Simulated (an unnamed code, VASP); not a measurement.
# TiPt (Pt-Ti-Ti-Pt stack, (100) layers): VASP beside the unnamed code, part 2 of 3

Aim: how closely do two programs agree when they are given the same cell, functional and k mesh? The cell is taken from a series of runs on this material, whose earlier steps may have relaxed, scaled, displaced or heated it; both programs get it as it stands.

VASP 6.6.1 and the unnamed code.

So far: The structure; VASP: zone-centre phonons, PBEsol.

## Step 2: VASP: zone-centre phonons, PBEsol (continued)

Level of this step: PBEsol; plane waves and PAW (Pt, Ti_sv) (VASP).

From OUTCAR (step 2):

```text
ion  position               nearest neighbor table
   1  0.000  0.000  0.167-   3 2.58   3 2.58   3 2.58   3 2.58
   2  0.500  0.500  0.308-   4 2.58   4 2.58   4 2.58   4 2.58
   3  0.500  0.500  0.210-   1 2.58   1 2.58   1 2.58   1 2.58   4 2.87   4 2.87   4 2.87   4 2.87

  LATTYP: Found a simple tetragonal cell.
 ALAT       =     2.9231735769
 C/A-ratio  =    12.3837235943

 Subroutine GETGRP returns: Found 16 space group operations
 (whereof  8 operations were pure point group operations)

The static configuration has the point symmetry C_4v.
 The point group associated with its full space group is D_4h.

 Found     10 irreducible k-points:

   k-points           NKPTS =     10   k-points in BZ     NKDIM =     10   number of bands    NBANDS=     28

   dimension x,y,z NGX =    24 NGY =   24 NGZ =  270
   dimension x,y,z NGXF=    48 NGYF=   48 NGZF=  540

   ENCUT  =  500.0 eV  36.75 Ry    6.06 a.u.   5.33  5.33 66.00*2*pi/ulx,y,z

   NELECT =      44.0000    total number of electrons

 k-points in reciprocal lattice and weights: Automatic mesh
   0.00000000  0.00000000  0.00000000       0.028
   0.16666667  0.00000000  0.00000000       0.111
   0.33333333  0.00000000  0.00000000       0.111
   0.50000000  0.00000000  0.00000000       0.056
   0.16666667  0.16666667  0.00000000       0.111
   0.33333333  0.16666667  0.00000000       0.222
   0.50000000  0.16666667  0.00000000       0.111
   0.33333333  0.33333333  0.00000000       0.111
   0.50000000  0.33333333  0.00000000       0.111
   0.50000000  0.50000000  0.00000000       0.028

 dipolmoment           0.000000      0.000000      0.000000 electrons x Angstroem

 average (electrostatic) potential at core
       1 -75.7349       2 -75.7349       3 -82.5059       4 -82.5059

  Total       -0.2342499     -0.2342499     -0.0506169      0.0000000      0.0000000      0.0000000
  in kB       -1.2133186     -1.2133186     -0.2621746      0.0000000      0.0000000      0.0000000
  external PRESSURE =      -0.8962706 kB  Pullay stress =       0.0000000 kB

  energy-cutoff  :      500.00
  volume of cell :      309.33
      direct lattice vectors                 reciprocal lattice vectors
     2.923173577  0.000000000  0.000000000     0.342093952  0.000000000  0.000000000
     0.000000000  2.923173577  0.000000000     0.000000000  0.342093952  0.000000000
     0.000000000  0.000000000 36.199773595     0.000000000  0.000000000  0.027624482

 POSITION                                       TOTAL-FORCE (eV/Angst)
 -----------------------------------------------------------------------------------
      0.00000      0.00000      6.05079        -0.000000      0.000000     -0.096337
      1.46159      1.46159     11.14910         0.000000     -0.000000      0.096337
      1.46159      1.46159      7.60158         0.000000      0.000000      0.249052
      0.00000      0.00000      9.59831        -0.000000      0.000000     -0.249052
 -----------------------------------------------------------------------------------
    total drift:                                0.000000     -0.000000     -0.000005

 Eigenvectors and eigenvalues of the dynamical matrix
 ----------------------------------------------------

   1 f  =   14.030416 THz    88.155701 2PiTHz  468.004290 cm-1    58.025111 meV
             X         Y         Z           dx          dy          dz
      0.000000  0.000000  6.050787    -0.000000    0.000000   -0.068166
      1.461587  1.461587 11.149103     0.000000   -0.000000   -0.068166
      1.461587  1.461587  7.601583     0.000000   -0.000000    0.703813
      0.000000  0.000000  9.598307    -0.000000    0.000000    0.703813

   2 f  =    8.974026 THz    56.385468 2PiTHz  299.341286 cm-1    37.113573 meV
             X         Y         Z           dx          dy          dz
      0.000000  0.000000  6.050787     0.000000   -0.000000    0.173517
      1.461587  1.461587 11.149103    -0.000000    0.000000   -0.173517
      1.461587  1.461587  7.601583    -0.000000    0.000000   -0.685487
      0.000000  0.000000  9.598307     0.000000   -0.000000    0.685487

   3 f  =    7.602175 THz    47.765874 2PiTHz  253.581261 cm-1    31.440055 meV
             X         Y         Z           dx          dy          dz
      0.000000  0.000000  6.050787    -0.032628    0.121033    0.000000
      1.461587  1.461587 11.149103     0.032628   -0.121033   -0.000000
      1.461587  1.461587  7.601583     0.181133   -0.671920   -0.000000
      0.000000  0.000000  9.598307    -0.181133    0.671920    0.000000

   4 f  =    7.602175 THz    47.765874 2PiTHz  253.581261 cm-1    31.440055 meV
             X         Y         Z           dx          dy          dz
      0.000000  0.000000  6.050787    -0.121033   -0.032628    0.000000
      1.461587  1.461587 11.149103     0.121033    0.032628   -0.000000
      1.461587  1.461587  7.601583     0.671920    0.181133   -0.000000
      0.000000  0.000000  9.598307    -0.671920   -0.181133    0.000000

   5 f  =    5.126114 THz    32.208323 2PiTHz  170.988749 cm-1    21.199893 meV
             X         Y         Z           dx          dy          dz
      0.000000  0.000000  6.050787     0.149161    0.275185   -0.000000
      1.461587  1.461587 11.149103     0.149161    0.275185    0.000000
      1.461587  1.461587  7.601583    -0.302150   -0.557432    0.000000
      0.000000  0.000000  9.598307    -0.302150   -0.557432   -0.000000

   6 f  =    5.126114 THz    32.208323 2PiTHz  170.988749 cm-1    21.199893 meV
             X         Y         Z           dx          dy          dz
      0.000000  0.000000  6.050787     0.275185   -0.149161    0.000000
      1.461587  1.461587 11.149103     0.275185   -0.149161    0.000000
      1.461587  1.461587  7.601583    -0.557432    0.302150   -0.000000
      0.000000  0.000000  9.598307    -0.557432    0.302150    0.000000

   7 f  =    2.262757 THz    14.217324 2PiTHz   75.477464 cm-1     9.358009 meV
             X         Y         Z           dx          dy          dz
      0.000000  0.000000  6.050787     0.000000   -0.000000    0.685487
      1.461587  1.461587 11.149103     0.000000    0.000000   -0.685487
      1.461587  1.461587  7.601583     0.000000    0.000000    0.173517
      0.000000  0.000000  9.598307     0.000000    0.000000   -0.173517

   8 f  =    1.817118 THz    11.417287 2PiTHz   60.612518 cm-1     7.514991 meV
             X         Y         Z           dx          dy          dz
      0.000000  0.000000  6.050787     0.360789   -0.595078   -0.000000
      1.461587  1.461587 11.149103    -0.360789    0.595078    0.000000
      1.461587  1.461587  7.601583     0.064989   -0.107192   -0.000000
      0.000000  0.000000  9.598307    -0.064989    0.107192    0.000000

   9 f  =    1.817118 THz    11.417287 2PiTHz   60.612518 cm-1     7.514991 meV
             X         Y         Z           dx          dy          dz
      0.000000  0.000000  6.050787     0.595078    0.360789    0.000000
      1.461587  1.461587 11.149103    -0.595078   -0.360789   -0.000000
      1.461587  1.461587  7.601583     0.107192    0.064989    0.000000
      0.000000  0.000000  9.598307    -0.107192   -0.064989   -0.000000

  10 f/i=    0.007213 THz     0.045324 2PiTHz    0.240616 cm-1     0.029833 meV
             X         Y         Z           dx          dy          dz
      0.000000  0.000000  6.050787    -0.505916   -0.382196    0.000000
      1.461587  1.461587 11.149103    -0.505916   -0.382196   -0.000000
      1.461587  1.461587  7.601583    -0.249753   -0.188677    0.000000
      0.000000  0.000000  9.598307    -0.249753   -0.188677   -0.000000

  11 f/i=    0.007213 THz     0.045324 2PiTHz    0.240616 cm-1     0.029833 meV
             X         Y         Z           dx          dy          dz
      0.000000  0.000000  6.050787    -0.382196    0.505916    0.000000
      1.461587  1.461587 11.149103    -0.382196    0.505916    0.000000
      1.461587  1.461587  7.601583    -0.188677    0.249753   -0.000000
      0.000000  0.000000  9.598307    -0.188677    0.249753    0.000000

  12 f/i=    5.335989 THz    33.527008 2PiTHz  177.989436 cm-1    22.067868 meV
             X         Y         Z           dx          dy          dz
      0.000000  0.000000  6.050787     0.000000    0.000000    0.703813
      1.461587  1.461587 11.149103     0.000000    0.000000    0.703813
      1.461587  1.461587  7.601583     0.000000    0.000000    0.068166
      0.000000  0.000000  9.598307     0.000000    0.000000    0.068166

 ELASTIC MODULI CONTR FROM IONIC RELAXATION (kBar)
 Direction    XX          YY          ZZ          XY          YZ          ZX
 --------------------------------------------------------------------------------
 XX        -155.3082   -155.3082   -133.7572      0.0000      0.0000      0.0000
 YY        -155.3082   -155.3082   -133.7572      0.0000      0.0000      0.0000
 ZZ        -133.7572   -133.7572   -139.9205      0.0000      0.0000     -0.0000
 XY           0.0000      0.0000      0.0000      0.0000      0.0000      0.0000
 YZ           0.0000      0.0000      0.0000      0.0000   -129.6032      0.0000
 ZX           0.0000      0.0000     -0.0000      0.0000      0.0000   -192.3668
 --------------------------------------------------------------------------------

 vacuum level on the upper side and lower side of the slab         3.042         3.042
```

Energies printed during the response cycles are not total energies of the cell. The PAW data sets were made with PBE, which is usual practice but a small mismatch for other functionals.

## Going back: the dipole correction in a response run

The input of VASP's phonon run of TiPt at PBEsol with Pt + Ti_sv combines linear response (IBRION = 8) with the dipole correction (LDIPOL). VASP doesn't warn of that, but in this version the combination can spoil the modes that move atoms along the normal. The modes show it: a free slab can be moved in any direction at no cost, so three of them must be zero, yet only two lie within 10 cm⁻¹ of zero.

The rerun leaves the dipole correction out. Changes to INCAR:

```diff
-LDIPOL = .TRUE.
-IDIPOL = 3
-DIPOL = 0.5 0.5 0.238
-LVHAR = .TRUE.
-KPAR = 2
+KPAR = 4
```

KPAR shares the k points among the ranks. The runs of the test:

| run | LDIPOL |
| --- | --- |
| first run | on |
| rerun | off |
| finite displacements | on |

The modes in cm⁻¹, with imaginary ones negative and each column sorted, so that a row need not be the same vibration throughout:

| no. | first run | rerun | finite displacements |
| --- | --- | --- | --- |
| 1 | -178.0 | -0.2 | -0.1 |
| 2 | -0.2 | -0.2 | -0.1 |
| 3 | -0.2 | 0.0 | 0.0 |
| 4 | 60.6 | 60.6 | 60.7 |
| 5 | 60.6 | 60.6 | 60.7 |
| 6 | 75.5 | 75.4 | 75.4 |
| 7 | 171.0 | 170.9 | 170.8 |
| 8 | 171.0 | 170.9 | 170.8 |
| 9 | 253.6 | 203.6 | 202.5 |
| 10 | 253.6 | 253.5 | 254.1 |
| 11 | 299.3 | 253.5 | 254.1 |
| 12 | 468.0 | 299.2 | 299.1 |

Finite displacements (IBRION = 6) are an independent check, and do work with the dipole correction. Row by row, the rerun and that check differ by at most 1.1 cm⁻¹. The first run was on 2 MPI ranks of Intel Xeon Platinum 8488C (Sapphire Rapids), shared host. The new runs used another build of VASP 6.6.1, on 4 MPI ranks of AMD EPYC (Zen 3) in a virtual machine, shared host.

Row by row, the first run and the rerun differ most at no. 1 (-178.0 against -0.2 cm⁻¹), no. 9 (253.6 against 203.6 cm⁻¹) and no. 12 (468.0 against 299.2 cm⁻¹). The new values replace the first ones. Whatever else rests on the first run is still printed as it gave it, and may be off too.

(Continued in part 3 of 3.)

[Lines on the potential files, build, host, timing and source positions are cut from VASP's logs without a mark.]

[Logs are printed without paths, hosts, clocks, repeated set-up lines and the standing remarks that a program may print on its own settings, such as how far it seeks lower states.]

[Hosts, paths, dates, database ids (printed as entryN), source tags and the programs' standing remarks are cut or masked in the printed files.]

[VASP runs that did not converge can be left out without a line of their own.]
